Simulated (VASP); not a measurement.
# GW-BSE spectrum of BaTiO3, part 3 of 4

What does the electron-hole attraction do to the spectrum of BaTiO3? The cell has space group Pm-3m. The start is a cell from a database of measured crystal structures.

VASP 6.6.1, plane waves and PAW; the level of theory is named at each step.

So far, quasiparticle gap on the mesh (eV): step 4 (G0W0) 3.57.

## (5) BSE, Tamm-Dancoff

This step: BSE on G0W0 on LDA, no spin polarisation; plane waves and PAW (Ba_sv_GW, Ti_sv_GW, O_GW) (VASP 6.6.1).

The Bethe-Salpeter equation adds the screened attraction of electron and hole to the quasiparticle pairs; ANTIRES = 0 leaves out the coupling to antiresonant pairs.

Contents of INCAR:

```
SYSTEM = BaTiO3
PREC = Accurate
ENCUT = 440
ISMEAR = 0
SIGMA = 0.01
LREAL = .FALSE.
GGA = CA
NBANDS = 152
LASPH = .TRUE.
ALGO = BSE
NBANDSO = 6
NBANDSV = 5
OMEGAMAX = 25
NEDOS = 1000
CSHIFT = 0.1
PRECFOCK = Fast
LWAVE = .FALSE.
LCHARG = .FALSE.
ENCUTGW = 100
ANTIRES = 0
```

Contents of POSCAR:

```
BaTiO3
1.0
    4.0060000000      0.0000000000      0.0000000000
    0.0000000000      4.0060000000      0.0000000000
    0.0000000000      0.0000000000      4.0060000000
Ba Ti O
1 1 3
Direct
    0.5000000000      0.5000000000      0.5000000000
    0.0000000000      0.0000000000      0.0000000000
    0.5000000000      0.0000000000      0.0000000000
    0.0000000000      0.5000000000      0.0000000000
    0.0000000000      0.0000000000      0.5000000000
```

Contents of KPOINTS:

```
Automatic mesh
0
Gamma
6 6 6
0 0 0
```

Potentials, in the order of the species: Ba_sv_GW, Ti_sv_GW and O_GW (LDA family, release 64).

Command:

```sh
> mpirun -np 8 vasp_std
```

Output:

```text
[banner, memory and clock lines left out]
running    8 mpi-ranks, on    1 nodes
 distrk:  each k-point on    8 cores,    1 groups
 distr:  one band on    1 cores,    8 groups

 POSCAR found type information on POSCAR BaTiO
 POSCAR found :  3 types and       5 ions
|                                                                             |
|           W    W    AA    RRRRR   N    N  II  N    N   GGGG   !!!           |
|           W    W   A  A   R    R  NN   N  II  NN   N  G    G  !!!           |
|           W    W  A    A  R    R  N N  N  II  N N  N  G       !!!           |
|           W WW W  AAAAAA  RRRRR   N  N N  II  N  N N  G  GGG   !            |
|           WW  WW  A    A  R   R   N   NN  II  N   NN  G    G                |
|           W    W  A    A  R    R  N    N  II  N    N   GGGG   !!!           |
|                                                                             |
|     For optimal performance we recommend to set                             |
|       NCORE = 2 up to number-of-cores-per-socket                            |
|     NCORE specifies how many cores store one orbital (NPAR=cpu/NCORE).      |
|     This setting can greatly improve the performance of VASP for DFT.       |
|     The default, NCORE=1 might be grossly inefficient on modern             |
|     multi-core architectures or massively parallel machines. Do your [...]  |
|     Unfortunately you need to use the default for GW and RPA                |
|     calculations (for HF NCORE is supported but not extensively tested      |
|     yet).                                                                   |
|                                                                             |

|                                                                             |
|           W    W    AA    RRRRR   N    N  II  N    N   GGGG   !!!           |
|           W    W   A  A   R    R  NN   N  II  NN   N  G    G  !!!           |
|           W    W  A    A  R    R  N N  N  II  N N  N  G       !!!           |
|           W WW W  AAAAAA  RRRRR   N  N N  II  N  N N  G  GGG   !            |
|           WW  WW  A    A  R   R   N   NN  II  N   NN  G    G                |
|           W    W  A    A  R    R  N    N  II  N    N   GGGG   !!!           |
|                                                                             |
|     The default for ENCUTGWSOFT is different in this version of VASP.       |
|     please manually set ENCUTGWSOFT =100 in the INCAR file.                 |
|                                                                             |

 LDA part: xc-table for (Slater(with rela. corr.)+CA(PZ))
 , standard interpolation
 found WAVECAR, reading the header
 POSCAR, INCAR and KPOINTS ok, starting setup
 FFT: planning ... GRIDC
 FFT: planning ... GRID_SOFT
 FFT: planning ... GRID
 reading WAVECAR
 the WAVECAR file was read successfully
 initial charge from wavefunction
 available memory per node:    100.80 GB, setting MAXMEM to    103220

 The Fermi energy was updated, please check that it is located mid-gap
 values below the HOMO (VB) or above the LUMO (CB) will cause erroneous energies
 E-fermi :   6.7028

 the WAVEDER file was read successfully
 responsefunction array rank=     152

 min. memory requirement per mpi rank    421.4 MB, per node   3371.6 MB

 Doing            0  frequencies on each core in blocks of            0
 Found all WFULLXXXX.tmp files
 reading now WFULL0001.tmp
 reading now WFULL0002.tmp
 reading now WFULL0003.tmp
 reading now WFULL0004.tmp
 reading now WFULL0005.tmp
 reading now WFULL0006.tmp
 reading now WFULL0007.tmp
 reading now WFULL0008.tmp
 reading now WFULL0009.tmp
 reading now WFULL0010.tmp
 reading now WFULL0011.tmp
 reading now WFULL0012.tmp
 reading now WFULL0013.tmp
 reading now WFULL0014.tmp
 reading now WFULL0015.tmp
 reading now WFULL0016.tmp
 reading now WFULL0017.tmp
 reading now WFULL0018.tmp
 reading now WFULL0019.tmp
 reading now WFULL0020.tmp
 parallelization over k-points
 Using distributed matrix
 Using distributed eigensolver
 allocating two-electron 4 orbital integral table    6    5    6    5
 BSE setting up matrix
 available memory per node:    100.42 GB, setting MAXMEM to    102831
 Calculate matrix elements of the BSE Hamiltonian:
 Workload is divided into blocks of two-electron 4 orbital integrals computed in
  parallel.
 Each block/integral has dimensions  of (   6,   5,   6,   5) orbitals
 Total number of blocks/integrals:                23436
 Number of spins:                                     1
 Number of kpoints:                                 216
 Spin channel:                                        1
  Number of blocks of unoccupied bands:               1
  Number of blocks of occupied bands:                 1
 Number of rows/columns of blocks:                  216

                                                        Time (sec)
               Integrals                 Ranks       Real         CPU
  [         1 -       1728/     23436]     8         6.11        0.00
  [      1729 -       3456/     23436]     8        12.16        0.00
  [      3457 -       5184/     23436]     8        18.27        0.00
  [      5185 -       6912/     23436]     8        24.41        0.00
  [      6913 -       8640/     23436]     8        30.49        0.00
  [      8641 -      10368/     23436]     8        36.57        0.00
  [     10369 -      12096/     23436]     8        42.57        0.00
  [     12097 -      13824/     23436]     8        48.65        0.00
  [     13825 -      15552/     23436]     8        54.66        0.00
  [     15553 -      17280/     23436]     8        60.76        0.00
  [     17281 -      19008/     23436]     8        66.74        0.00
  [     19009 -      20736/     23436]     8        73.06        0.00
  [     20737 -      22464/     23436]     8        79.27        0.00
  [     22465 -      23328/     23436]     8        82.36        0.00
  [     23329 -      23436/     23436]     8        83.11        0.00

 BSE redistributing all elements
 BSE diagonalizing matrix PDSYEVX_ZHEEVX_DESC
 BSE calculating oscillator strength
```

It took 2.4 min on 8 MPI ranks of AMD EPYC 7R43, shared host; peak memory 6.3 GiB; 18 min of CPU time.

OUTCAR, selected parts (step 5):

```text
   NELECT =      40.0000    total number of electrons

 E-fermi :   6.7028

[... 8 parts as in an earlier step ...]

[... 2 further parts left out ...]
```

This step gave:

```
lowest excitation : 3.359 eV
```

The imaginary dielectric function has structure finer than the step of the table below, so its rows give means over 1 eV, whole bins alone (the curve runs from 0 to 25 eV). Peaks (eV: height): xx 3.6: 3.97, 3.9: 6.31, 4.8: 9.63, 6.0: 5.08, 6.4: 4.49, 7.1: 3.67, 7.9: 3.42; zz 3.6: 3.97, 3.9: 6.31, 4.8: 9.63, 6.0: 5.08, 6.4: 4.49, 7.1: 3.67, 7.9: 3.47.

From 6 filled and 5 empty bands alone, without any pair above OMEGAMAX = 25 eV, so strength is missing wherever others contribute; lines are broadened by CSHIFT, which also makes the tail under the first line. Table of imaginary dielectric function by photon energy; means over each step:

| photon energy (eV) | xx | zz |
| --- | --- | --- |
| 1 | 0.0289 | 0.0289 |
| 2 | 0.0892 | 0.0893 |
| 3 | 1.09 | 1.09 |
| 4 | 4.66 | 4.66 |
| 5 | 7.31 | 7.31 |
| 6 | 3.82 | 3.82 |
| 7 | 2.55 | 2.55 |
| 8 | 1.98 | 2.02 |
| 9 | 1.33 | 1.33 |
| 10 | 0.554 | 0.579 |
| 11 | 0.234 | 0.231 |
| 12 | 0.0508 | 0.0508 |
| 13 | 0.0180 | 0.0182 |
| 14 | 0.0118 | 0.0119 |
| 15 | 0.00856 | 0.00859 |
| 16 | 0.00650 | 0.00655 |
| 17 | 0.00510 | 0.00513 |
| 18 | 0.00411 | 0.00412 |
| 19 | 0.00336 | 0.00338 |
| 20 | 0.00279 | 0.00280 |
| 21 | 0.00235 | 0.00235 |
| 22 | 0.00200 | 0.00201 |
| 23 | 0.00172 | 0.00172 |
| 24 | 0.00149 | 0.00150 |

Some of the lowest 40 states alone, with states under 2.5 meV apart joined, scaled to the strongest line shown. Exciton lines, with heights relative to the strongest:

| position (eV) | lines merged | oscillator strength |
| --- | --- | --- |
| 3.360 | 6 | 47 |
| 3.371 | 3 | 0.0 |
| 3.586 | 3 | 0.0 |
| 3.588 | 3 | 56 |
| 3.612 | 6 | 0.0 |
| 3.944 | 2 | 0.0 |
| 3.948 | 3 | 0.0 |
| 3.956 | 4 | 100 |

The lowest excitation lies at 3.359 eV, -293 meV against the direct gap of these orbitals, a distance that this coarse mesh makes far too large. Peak heights aren't converged with the mesh, least of all at the onset.

## (6) Without the electron-hole attraction

This step: BSE on G0W0 on LDA, without the electron-hole attraction, no spin polarisation; plane waves and PAW (Ba_sv_GW, Ti_sv_GW, O_GW) (VASP 6.6.1).

LADDER = .FALSE. removes the attraction and keeps the local fields, which shows what the attraction does.

INCAR: that of step 5 with these lines changed.

```diff
@@ -20 +20,2 @@
 ANTIRES = 0
+LADDER = .FALSE.
```

POSCAR is that of step 5.

KPOINTS is that of step 5.

Command:

```sh
> mpirun -np 8 vasp_std
```

Output:

```text
[banner, memory and clock lines left out]
 LDA part: xc-table for (Slater(with rela. corr.)+CA(PZ))
 , standard interpolation
 found WAVECAR, reading the header
 POSCAR, INCAR and KPOINTS ok, starting setup
 FFT: planning ... GRIDC
 FFT: planning ... GRID_SOFT
 FFT: planning ... GRID
 reading WAVECAR
 the WAVECAR file was read successfully
 initial charge from wavefunction
 available memory per node:    100.50 GB, setting MAXMEM to    102915

 Doing            0  frequencies on each core in blocks of            0
 parallelization over k-points
 Using distributed matrix
 Using distributed eigensolver
 allocating two-electron 4 orbital integral table    6    5    6    5
 BSE setting up matrix
 available memory per node:    100.20 GB, setting MAXMEM to    102601
 Calculate matrix elements of the BSE Hamiltonian:
 Workload is divided into blocks of two-electron 4 orbital integrals computed in
  parallel.
 Each block/integral has dimensions  of (   6,   5,   6,   5) orbitals
 Total number of blocks/integrals:                23436
 Number of spins:                                     1
 Number of kpoints:                                 216
 Spin channel:                                        1
  Number of blocks of unoccupied bands:               1
  Number of blocks of occupied bands:                 1
 Number of rows/columns of blocks:                  216

                                                        Time (sec)
               Integrals                 Ranks       Real         CPU
  [         1 -       1728/     23436]     8         3.47        0.00
  [      1729 -       3456/     23436]     8         6.83        0.00
  [      3457 -       5184/     23436]     8        10.30        0.00
  [      5185 -       6912/     23436]     8        13.63        0.00
  [      6913 -       8640/     23436]     8        16.99        0.00
  [      8641 -      10368/     23436]     8        20.39        0.00
  [     10369 -      12096/     23436]     8        23.62        0.00
  [     12097 -      13824/     23436]     8        27.01        0.00
  [     13825 -      15552/     23436]     8        30.46        0.00
  [     15553 -      17280/     23436]     8        33.84        0.00
  [     17281 -      19008/     23436]     8        37.21        0.00
  [     19009 -      20736/     23436]     8        40.51        0.00
  [     20737 -      22464/     23436]     8        43.82        0.00
  [     22465 -      23328/     23436]     8        45.51        0.00
  [     23329 -      23436/     23436]     8        45.95        0.00

[... 7 parts as in an earlier step ...]
```

Elapsed: 86 s, on 8 MPI ranks; peak memory 4.9 GiB; 11 min of CPU time.

Parts of OUTCAR (step 6):

```text
   NELECT =      40.0000    total number of electrons

 E-fermi :   6.7028

[... 8 parts as in an earlier step ...]

[... 2 further parts left out ...]
```

Numbers from this step:

- lowest excitation: 3.652 eV

The imaginary dielectric function has structure finer than the step of the table below, so its rows give means over 0.5 eV, whole bins alone (the curve runs from 0 to 25 eV). Peaks (eV: height): xx 5.38: 7.66, 6.18: 8.32, 7.43: 4.39, 8.26: 3.14, 9.76: 2.74; zz 5.38: 7.66, 6.18: 8.32, 7.43: 4.40, 8.26: 3.16, 9.76: 2.74.

From 6 filled and 5 empty bands alone, without any pair above OMEGAMAX = 25 eV, so strength is missing wherever others contribute; lines are broadened by CSHIFT, which also makes the tail under the first line. The imaginary dielectric function by photon energy; means over each step:

| photon energy (eV) | xx | zz |
| --- | --- | --- |
| 0.5 | 0.00740 | 0.00740 |
| 1.0 | 0.0157 | 0.0157 |
| 1.5 | 0.0260 | 0.0260 |
| 2.0 | 0.0407 | 0.0407 |
| 2.5 | 0.0652 | 0.0653 |
| 3.0 | 0.122 | 0.122 |
| 3.5 | 0.584 | 0.584 |
| 4.0 | 1.53 | 1.53 |
| 4.5 | 2.42 | 2.42 |
| 5.0 | 4.17 | 4.17 |
| 5.5 | 6.51 | 6.51 |
| 6.0 | 7.16 | 7.16 |
| 6.5 | 5.62 | 5.62 |
| 7.0 | 3.59 | 3.59 |
| 7.5 | 3.36 | 3.36 |
| 8.0 | 2.15 | 2.22 |
| 8.5 | 2.63 | 2.64 |
| 9.0 | 1.74 | 1.74 |
| 9.5 | 2.04 | 2.04 |
| 10.0 | 1.73 | 1.74 |
| 10.5 | 1.05 | 1.09 |
| 11.0 | 0.394 | 0.397 |
| 11.5 | 0.329 | 0.330 |
| 12.0 | 0.102 | 0.102 |
| 12.5 | 0.0505 | 0.0507 |
| 13.0 | 0.0281 | 0.0283 |
| 13.5 | 0.0213 | 0.0214 |
| 14.0 | 0.0170 | 0.0171 |
| 14.5 | 0.0140 | 0.0141 |
| 15.0 | 0.0118 | 0.0119 |
| 15.5 | 0.0101 | 0.0101 |
| 16.0 | 0.00872 | 0.00873 |
| 16.5 | 0.00761 | 0.00763 |
| 17.0 | 0.00666 | 0.00673 |
| 17.5 | 0.00592 | 0.00597 |
| 18.0 | 0.00528 | 0.00533 |
| 18.5 | 0.00476 | 0.00478 |
| 19.0 | 0.00426 | 0.00431 |
| 19.5 | 0.00387 | 0.00391 |
| 20.0 | 0.00353 | 0.00354 |
| 20.5 | 0.00322 | 0.00323 |
| 21.0 | 0.00295 | 0.00296 |
| 21.5 | 0.00270 | 0.00272 |
| 22.0 | 0.00249 | 0.00250 |
| 22.5 | 0.00230 | 0.00230 |
| 23.0 | 0.00214 | 0.00214 |
| 23.5 | 0.00197 | 0.00198 |
| 24.0 | 0.00184 | 0.00184 |
| 24.5 | 0.00171 | 0.00172 |

The lowest excitation lies at 3.652 eV, +293 meV against the Tamm-Dancoff singlet. Peak heights aren't converged with the mesh, least of all at the onset.

## Going back to the frequency grid

The run discussed here is shown in an earlier part, not in this one.

One thing was left open. The log of the G0W0 run says:

```text
 -----------------------------------------------------------------------------
|                                                                             |
|           W    W    AA    RRRRR   N    N  II  N    N   GGGG   !!!           |
|           W    W   A  A   R    R  NN   N  II  NN   N  G    G  !!!           |
|           W    W  A    A  R    R  N N  N  II  N N  N  G       !!!           |
|           W WW W  AAAAAA  RRRRR   N  N N  II  N  N N  G  GGG   !            |
|           WW  WW  A    A  R   R   N   NN  II  N   NN  G    G                |
|           W    W  A    A  R    R  N    N  II  N    N   GGGG   !!!           |
|                                                                             |
|     Automatic setting of frequency mesh for GW failed. Frequency mesh       |
|     properly not suitable for determining QP energies. Consider             |
|     increasing number of kpoints.                                           |
|                                                                             |
 -----------------------------------------------------------------------------
```

The input set NOMEGA = 48 and nothing else about the grid, which reaches 258 eV with a spacing of 0.70 eV near 10 eV. Its first step, 0.83 eV, is too large beside a starting gap of 1.71 eV. The warning suggests more k points, but the grid itself can be refined on the same mesh. A coarse grid also brings a wide broadening, because the default CSHIFT goes as OMEGAMAX/NOMEGA, and that shifts the quasiparticle levels.

The cure is more frequencies, with the end of the grid's dense part (OMEGAMAX) set by hand. CSHIFT is fixed as well, or the broadening would change with every grid. After a fresh ground state and empty bands, the GW step runs with these changes:

```diff
-NOMEGA = 48
+NOMEGA = 384
+KPAR = 2
+MAXMEM = 1400
+OMEGAMAX = 30
+CSHIFT = 0.2
```

MAXMEM only caps each rank's memory and KPAR shares the k points among the ranks. All runs of the test:

| run | NOMEGA | OMEGAMAX (eV) | CSHIFT (eV) | spacing near 10 eV (eV) | grid warning | gap (eV) | wall time |
| --- | --- | --- | --- | --- | --- | --- | --- |
| first run | 48 | default | default | 0.70 | yes | 3.569 | 16 min |
| the same again | 48 | default | default | 0.70 | yes | 3.570 | 8.2 min |
| test | 192 | 30 | 0.4 | 0.30 | no | 3.349 | 6.9 min |
| test | 192 | 30 | 0.2 | 0.30 | no | 3.322 | 7.5 min |
| rerun | 384 | 30 | 0.2 | 0.15 | no | 3.327 | 7.1 min |

Doubling the grid from 192 to 384 points moves the gap by 5 meV, and the warning is gone. Halving the broadening from 0.4 to 0.2 eV moves it by 27 meV. The rerun is thus converged in the frequency integration to about 0.03 eV. The first run was on 8 MPI ranks of AMD EPYC 7R43 (Zen 3), shared host. The new runs used another build of VASP 6.6.1, on 16 MPI ranks of AMD EPYC (Zen 4) in a virtual machine, shared host.

The Bethe-Salpeter steps read the quasiparticle levels and the screening, so they were run again on the new ones:

| step | lowest excitation, first (eV) | rerun (eV) | below the direct gap, first (eV) | below it, rerun (eV) | wall time |
| --- | --- | --- | --- | --- | --- |
| BSE, Tamm-Dancoff | 3.359 | 3.139 | 0.293 | 0.278 | 2.4 min → 2.1 min |
| without the electron-hole attraction | 3.652 | 3.416 | 0.000 | 0.000 | 86 s → 94 s |
| independent quasiparticles | 3.651 | 3.416 | 0.000 | 0.000 | 43 s → 47 s |

The quasiparticle gap on this mesh is 3.33 eV, not 3.57 eV: the first grid put it 0.24 eV (7 %) too high. Any other number above that rests on the quasiparticle levels is still that of the coarse grid. Convergence in the bands, the response cutoff and the k mesh is a separate matter, which this test doesn't settle.

(Continued in part 4 of 4.)

[Lines on the potential files, build, host, timing and source positions are cut from VASP's logs without a mark.]

[Logs are printed without paths, hosts, clocks, repeated set-up lines and the standing remarks that a program may print on its own settings, such as how far it seeks lower states.]

[Hosts, paths, dates, database ids (printed as entryN), source tags and the programs' standing remarks are cut or masked in the printed files.]

[Pressures printed for these runs are not shown converged in the cutoff: they can be off by several GPa and have the wrong sign.]
